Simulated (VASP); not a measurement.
# VN (Fm-3m) in VASP: notebook

Runs on VN. Level: PBE. Tasks: relaxation of cell and atoms, single point.

Program: VASP 6.6.1. These are calculated values, not measurements. Logs are shortened: lines on timing, memory, paths and dates and some standing lists are left out, and cuts for length are marked.

**1. The cell of the first run**

The structure is cubic, space group Fm-3m (No. 225). Conventional cell: a = 4.125 Å, b = 4.125 Å, c = 4.125 Å, α = 90.00°, β = 90.00°, γ = 90.00°. Within 2.7 Å of V (site symmetry m-3m) lie 6 N at 2.06 Å. Within 2.7 Å of N (site symmetry m-3m) lie 6 V at 2.06 Å.

**2. Relaxation of cell and atoms, PBE, collinear spin, ferromagnetic start**

The input, INCAR:

```
SYSTEM = VN
PREC = Accurate ; ENCUT = 600
EDIFF = 1E-7 ; ISMEAR = 0
SIGMA = 0.1 ; LREAL = .FALSE.
LASPH = .TRUE. ; NELM = 200
ALGO = Normal ; ISIF = 3
LWAVE = .FALSE. ; LCHARG = .FALSE.
ISPIN = 2 ; MAGMOM = 0.3 0
LORBIT = 11 ; LMAXMIX = 4
GGA = PE ; IBRION = 2
NSW = 25 ; EDIFFG = -0.07
GGA_COMPAT = .FALSE. ; NELMIN = 4
```

The input, KPOINTS:

```
Automatic mesh
0
G
  2 2 2
  0 0 0
```

The input, POSCAR:

```
VN
1.0
    0.0000000000      2.0624650000      2.0624650000
    2.0624650000      0.0000000000      2.0624650000
    2.0624650000      2.0624650000      0.0000000000
V N
1 1
Direct
    0.0000000000      0.0000000000      0.0000000000
    0.5000000000      0.5000000000      0.5000000000
```

Potentials or basis: VASP PAW PBE potentials, release 64 (V_sv, N).

Launch:

```
$ cat potpaw_PBE.64/V_sv/POTCAR potpaw_PBE.64/N/POTCAR > POTCAR
$ mpirun -np 1 vasp_std > vasp.out
```

OUTCAR:

```text
SYSTEM = VN
   PREC = Accurate
   ENCUT = 600
   EDIFF = 1E-7
   ISMEAR = 0
   LREAL = .FALSE.
   LASPH = .TRUE.
   NELM = 200
   ISIF = 3
   ISPIN = 2
   LORBIT = 11
   GGA = PE
   IBRION = 2
   NSW = 25
   EDIFFG = -0.07
   NELMIN = 4

 ion  position               nearest neighbor table
   1  0.000  0.000  0.000-   2 2.06   2 2.06   2 2.06   2 2.06   2 2.06   2 2.06
   2  0.500  0.500  0.500-   1 2.06   1 2.06   1 2.06   1 2.06   1 2.06   1 2.06

  LATTYP: Found a face centered cubic cell.
 ALAT       =     4.1249300000

  Lattice vectors:

 A1 = (   0.0000000000,   2.0624650000,   2.0624650000)
 A2 = (   2.0624650000,   0.0000000000,   2.0624650000)
 A3 = (   2.0624650000,   2.0624650000,   0.0000000000)

Analysis of symmetry for initial positions (statically):
=====================================================================
 Subroutine PRICEL returns:
 Original cell was already a primitive cell.

 Routine SETGRP: Setting up the symmetry group for a
 face centered cubic supercell.

 Subroutine GETGRP returns: Found 48 space group operations
 (whereof 48 operations were pure point group operations)
 out of a pool of 48 trial point group operations.

The static configuration has the point symmetry O_h .

Analysis of symmetry for dynamics (positions and initial velocities):
=====================================================================
 Subroutine PRICEL returns:
 Original cell was already a primitive cell.

 Routine SETGRP: Setting up the symmetry group for a
 face centered cubic supercell.

 Subroutine GETGRP returns: Found 48 space group operations
 (whereof 48 operations were pure point group operations)
 out of a pool of 48 trial point group operations.

The dynamic configuration has the point symmetry O_h .

Analysis of structural, dynamic, and magnetic symmetry:
=====================================================================
 Subroutine PRICEL returns:
 Original cell was already a primitive cell.

 Routine SETGRP: Setting up the symmetry group for a
 face centered cubic supercell.

 Subroutine GETGRP returns: Found 48 space group operations
 (whereof 48 operations were pure point group operations)
 out of a pool of 48 trial point group operations.

The overall configuration has the point symmetry O_h .

 Subroutine INISYM returns: Found 48 space group operations
 (whereof 48 operations are pure point group operations),
 and found     1 'primitive' translations

----------------------------------------------------------------------------------------

                                     Primitive cell

  volume of cell :      17.5465

  direct lattice vectors                    reciprocal lattice vectors
     0.000000000  2.062465000  2.062465000    -0.242428356  0.242428356  0.242428356
     2.062465000  0.000000000  2.062465000     0.242428356 -0.242428356  0.242428356
     2.062465000  2.062465000  0.000000000     0.242428356  0.242428356 -0.242428356

  length of vectors
     2.916765975  2.916765975  2.916765975     0.419898230  0.419898230  0.419898230

  position of ions in fractional coordinates (direct lattice)
     0.000000000  0.000000000  0.000000000
     0.500000000  0.500000000  0.500000000

  ion indices of the primitive-cell ions
   primitive index   ion index
                 1           1
                 2           2

----------------------------------------------------------------------------------------

 KPOINTS: Automatic mesh

Automatic generation of k-mesh.
 Grid dimensions read from file:
 generate k-points for:    2    2    2

 Generating k-lattice:

  Cartesian coordinates                     Fractional coordinates (reciprocal lattice)
    -0.121214178  0.121214178  0.121214178     0.500000000  0.000000000  0.000000000
     0.121214178 -0.121214178  0.121214178     0.000000000  0.500000000  0.000000000
     0.121214178  0.121214178 -0.121214178     0.000000000  0.000000000  0.500000000

  Length of vectors
     0.209949115  0.209949115  0.209949115

  Shift w.r.t. Gamma in fractional coordinates (k-lattice)
     0.000000000  0.000000000  0.000000000

 Subroutine IBZKPT returns following result:
 ===========================================

 Found      3 irreducible k-points:

 Following reciprocal coordinates:
[... 20 lines left out ...]
   ENCUT  =  600.0 eV  44.10 Ry    6.64 a.u.   5.83  5.83  5.83*2*pi/ulx,y,z
   NELM   =    200;   NELMIN=  4; NELMDL= -5     # of ELM steps
   EDIFF  = 0.1E-06   stopping-criterion for ELM
   LREAL  =      F    real-space projection
   EDIFFG = -.7E-01   stopping-criterion for IOM
   NSW    =     25    number of steps for IOM
   IBRION =      2    ionic relax: 0-MD 1-quasi-New 2-CG
   NFREE  =      1    steps in history (QN), initial steepest desc. (CG)
   ISIF   =      3    stress and relaxation
   ISYM   =      2    0-nonsym 1-usesym 2-fastsym
   POTIM  = 0.5000    time-step for ionic-motion
   TEBEG  =    0.0;   TEEND  =   0.0 temperature during run
   PSTRESS=    0.0 pullay stress
   NELECT =      18.0000    total number of electrons
   NUPDOWN=      -1.0000    fix difference up-down
   EMIN   =  10.00;   EMAX   =-10.00  energy-range for DOS
   EFERMI =   0.00;   METHOD = LEGACY
   ISMEAR =     0;   SIGMA  =   0.10  broadening in eV -4-tet -1-fermi 0-gaus
   EFERMI_NEDOS =   21; number of points for ismear=-14 and -15
   IALGO  =     38    algorithm
   IMIX   =      4    mixing-type and parameters
     AMIX     =   0.40;   BMIX     =  1.00
     AMIX_MAG =   1.60;   BMIX_MAG =  1.00
  volume/ion in A,a.u.               =       8.77        59.20
  Fermi-wavevector in a.u.,A,eV,Ry     =   1.651084  3.120096 37.090533  2.726077
  Thomas-Fermi vector in A             =   2.739923
   LORBIT       =     11    0 simple, 1 ext, 2 COOP (PROOUT), +10 PAW based schemes
   GGA     = PE    functional components
   LHFCALC =     F    Hartree Fock is set to
   AEXX    =    0.0000 exact exchange contribution
   IVDW    =     0    specifies the selected vdW correction
   LEPSILON=     F    determine dielectric tensor
   LRPA    =     F    only Hartree local field effects (RPA)
 conjugate gradient relaxation of ions
 spin polarized calculation
 Gauss-broadening in eV      SIGMA  =   0.10
  energy-cutoff  :      600.00
  volume of cell :       17.55
 maximum number of plane-waves:       588
 NGX is ok and might be reduce to    24

 number of electron      18.0000005 magnetization      -0.0000049

 number of electron      18.0000005 magnetization       0.0000045

 Free energy of the ion-electron system (eV)
  ---------------------------------------------------
  ext. energy  EPLUGINS =         0.00000000
  ---------------------------------------------------
  free energy    TOTEN  =       -18.94019091 eV

  energy without entropy =      -18.94019091  energy(sigma->0) =      -18.94019091

 E-fermi :  11.3428     XC(G=0): -13.5780

 val. band max:       10.8820832764   @ k =   0.0000   0.0000   0.0000
 cond. band min:      11.7994541052   @ k =   0.5000   0.5000   0.0000
 fundamental gap:      0.9173708288
 Fermi energy:        11.3427515124

 spin component 1

 k-point     1 :       0.0000    0.0000    0.0000
  band No.  band energies     occupation
      1     -54.3158      1.00000
      2     -27.9113      1.00000
      3     -27.9113      1.00000
      4     -27.9113      1.00000
      5      -5.5649      1.00000
      6       9.8874      1.00000
      7       9.8874      1.00000
      8       9.8874      1.00000
      9      10.3682      1.00000
     10      10.3682      1.00000
     11      10.3682      1.00000
     12      10.8821      1.00000
     13      10.8821      1.00000
[... 17 lines left out ...]
 k-point     3 :       0.5000    0.5000    0.0000
  band No.  band energies     occupation
      1     -54.2248      1.00000
      2     -28.3033      1.00000
      3     -28.0639      1.00000
      4     -28.0639      1.00000
      5      -3.6946      1.00000
      6       5.6029      1.00000
      7       7.7507      1.00000
      8       8.8205      1.00000
      9       8.8205      1.00000
     10      11.7995      0.00000
     11      12.4568      0.00000
     12      12.4568      0.00000
     13      14.0653      0.00000
 Fermi energy:        11.3427515124

 spin component 2

 k-point     1 :       0.0000    0.0000    0.0000
  band No.  band energies     occupation
      1     -54.3158      1.00000
      2     -27.9113      1.00000
      3     -27.9113      1.00000
      4     -27.9113      1.00000
      5      -5.5649      1.00000
      6       9.8874      1.00000
      7       9.8874      1.00000
      8       9.8874      1.00000
      9      10.3682      1.00000
     10      10.3682      1.00000
     11      10.3682      1.00000
     12      10.8821      1.00000
     13      10.8821      1.00000
[... 18 lines left out ...]
  band No.  band energies     occupation
      1     -54.2248      1.00000
      2     -28.3033      1.00000
      3     -28.0639      1.00000
      4     -28.0639      1.00000
      5      -3.6946      1.00000
      6       5.6029      1.00000
      7       7.7507      1.00000
      8       8.8205      1.00000
      9       8.8205      1.00000
     10      11.7995      0.00000
     11      12.4568      0.00000
     12      12.4568      0.00000
     13      14.0653      0.00000

------------------------ aborting loop because EDIFF is reached ----------------------------------------

  FORCE on cell =-STRESS in cart. coord.  units (eV):
  Direction    XX          YY          ZZ          XY          YZ          ZX
  --------------------------------------------------------------------------------------
  -------------------------------------------------------------------------------------
  Total       -0.0690308     -0.0690308     -0.0690308      0.0000000     -0.0000000      0.0000000
  in kB       -6.3032365     -6.3032365     -6.3032365      0.0000000     -0.0000000      0.0000000
  external PRESSURE =      -6.3032365 kB  Pullay stress =       0.0000000 kB

 VOLUME and BASIS-vectors are now :
 -----------------------------------------------------------------------------
  energy-cutoff  :      600.00
  volume of cell :       17.55
      direct lattice vectors                 reciprocal lattice vectors
     0.000000000  2.062465000  2.062465000    -0.242428356  0.242428356  0.242428356
     2.062465000  0.000000000  2.062465000     0.242428356 -0.242428356  0.242428356
     2.062465000  2.062465000  0.000000000     0.242428356  0.242428356 -0.242428356

 POSITION                                       TOTAL-FORCE (eV/Angst)
 -----------------------------------------------------------------------------------
      0.00000      0.00000      0.00000         0.000000      0.000000     -0.000000
      2.06246      2.06246      2.06246        -0.000000     -0.000000      0.000000
 -----------------------------------------------------------------------------------
    total drift:                                0.000000     -0.000000     -0.000000

  FREE ENERGIE OF THE ION-ELECTRON SYSTEM (eV)
  ---------------------------------------------------
  free  energy   TOTEN  =       -18.9401909100 eV

  energy  without entropy=      -18.9401909099  energy(sigma->0) =      -18.94019091

 reached required accuracy - stopping structural energy minimisation

 total charge

# of ion       s       p       d       tot
------------------------------------------
    1        2.209   6.338   2.981  11.528
    2        1.204   2.608   0.000   3.812
--------------------------------------------------
tot          3.412   8.946   2.981  15.339

 magnetization (x)

# of ion       s       p       d       tot
------------------------------------------
    1       -0.000   0.000   0.000   0.000
    2       -0.000  -0.000   0.000  -0.000
--------------------------------------------------
tot         -0.000  -0.000   0.000  -0.000
```

Wall time 10 s (1 thread of Intel Xeon 8259CL, shared host); peak memory 0.15 GiB.

What came out:

| Item | Value |
| --- | --- |
| Free energy | -18.9402 eV |
| Pressure after relaxing | -0.6 GPa |
| Net moment | 0.00 μB per cell |
| Valence electrons inside the program's atomic spheres | V 11.53; N 3.81 |

Final structure:
```
V N
1.0
     0.00000    2.06246    2.06246
     2.06246    0.00000    2.06246
     2.06246    2.06246    0.00000
V N
1 1
Cartesian
  0.0000 0.0000 0.0000
  2.0625 2.0625 2.0625
```

Caveat: the k points lie up to 1.32 Å⁻¹ apart in the final cell, too coarse for converged energies, forces and pressures; the relaxation stopped at its first step, so nothing moved; the highest band isn't always empty, so the run may have too few bands.

**3. Single point, PBE, collinear spin, ferromagnetic start**

The input, INCAR:

```
PREC = Accurate
ENCUT = 600
EDIFF = 1E-6
ISMEAR = 0
SIGMA = 0.1
LREAL = False
LASPH = True
NELM = 200
ALGO = Normal
ISIF = 2
LWAVE = False
LCHARG = False
ISPIN = 2
MAGMOM = 2 0
LORBIT = 11
LMAXMIX = 4
GGA = PE
NBANDS = 20
GGA_COMPAT = False
```

The input, KPOINTS:

```
regular mesh
0
Gamma
  6 6 6
```

POSCAR is that of step 2.

Potentials or basis: VASP PAW PBE potentials, release 64 (V_sv, N).

Launch:

```
$ cat potpaw_PBE.64/V_sv/POTCAR potpaw_PBE.64/N/POTCAR > POTCAR
$ mpirun -np 1 vasp_std > vasp.out
```

Wall time 18 s (1 thread of Intel Xeon 8259CL, shared host); peak memory 0.15 GiB.

The run converged. Its results:

* Free energy: -19.2738 eV
* Pressure: -0.3 GPa
* Net moment: 0.33 μB per cell
* Site moments: V +0.33; N -0.01 μB
* Valence electrons inside the program's atomic spheres: V 11.66; N 3.75

Levels at points of the mesh, in eV from the Fermi level:
Spin up:
| k point | band 5 | band 6 | band 7 | band 8 | band 9 | band 10 | band 11 | band 12 | band 13 | band 14 |
| --- | --- | --- | --- | --- | --- | --- | --- | --- | --- | --- |
| (0.00, 0.00, 0.00) | -18.00 | -2.26 | -2.26 | -2.26 | -1.70 | -1.70 | -1.70 | -0.57 | -0.57 | 5.87 |
| (0.50, 0.00, 0.00) | -15.29 | -8.95 | -6.13 | -6.13 | 0.41 | 0.41 | 1.29 | 4.90 | 4.90 | 6.16 |
| (0.50, 0.50, 0.00) | -16.20 | -6.71 | -3.95 | -3.69 | -3.69 | 0.40 | 1.01 | 1.01 | 2.57 | 10.27 |
Spin down:
```
           k point  band 6  band 7  band 8  band 9  band 10  band 11  band 12  band 13
(0.00, 0.00, 0.00)   -2.28   -2.28   -2.28   -1.36    -1.36    -1.36    -0.37    -0.37
(0.50, 0.00, 0.00)   -8.86   -6.06   -6.06    0.78     0.78     1.61     5.04     5.04
(0.50, 0.50, 0.00)   -6.67   -3.69   -3.69   -3.67     0.61     1.41     1.41     2.77
```

Caveat: the k points lie up to 0.44 Å⁻¹ apart; a moment this small can come from the mesh or the smearing. With open d or f shells a metallic result of PBE can be an artefact of self-interaction; +U or a hybrid may open a gap.

Follow-up:

There is a warning in the output of one of the VASP runs behind these results (VN, PBE, 2×2×2 mesh):

```
Your highest band is occupied at some k-points! Unless you are
performing a calculation for an insulator or semiconductor, without
unoccupied bands, you have included TOO FEW BANDS!! Please increase
the parameter NBANDS in file INCAR to ensure that the highest band
is unoccupied at all k-points. It is always recommended to include
a few unoccupied bands to accelerate the convergence of
molecular-dynamics runs (even for insulators or semiconductors),
since the presence of unoccupied bands improves wavefunction
prediction and helps to suppress 'band-crossings'.
```

With 13 bands the highest one wasn't always empty. A run without an empty band can't tell whether further states should be occupied, and if they should, its results are off.

So the calculation was run again with this line in the INCAR, all else as before:

```
NBANDS = 19
```

The warning no longer appears.

|  | first run | second run |
| --- | --- | --- |
| energy per atom, σ → 0 (eV) | -9.4701 | -9.4701 |
| relaxed volume per atom (Å³) | 8.77 | 8.77 |
| relaxed length of the first cell vector (Å) | 2.917 | 2.917 |

Here the values hardly move, which could only be known by checking.

Both runs used VASP 6.6.1, the later one in a build with local bug fixes. The second took 5.5 s on one core of an Intel Xeon 6975P-C, on a shared host.
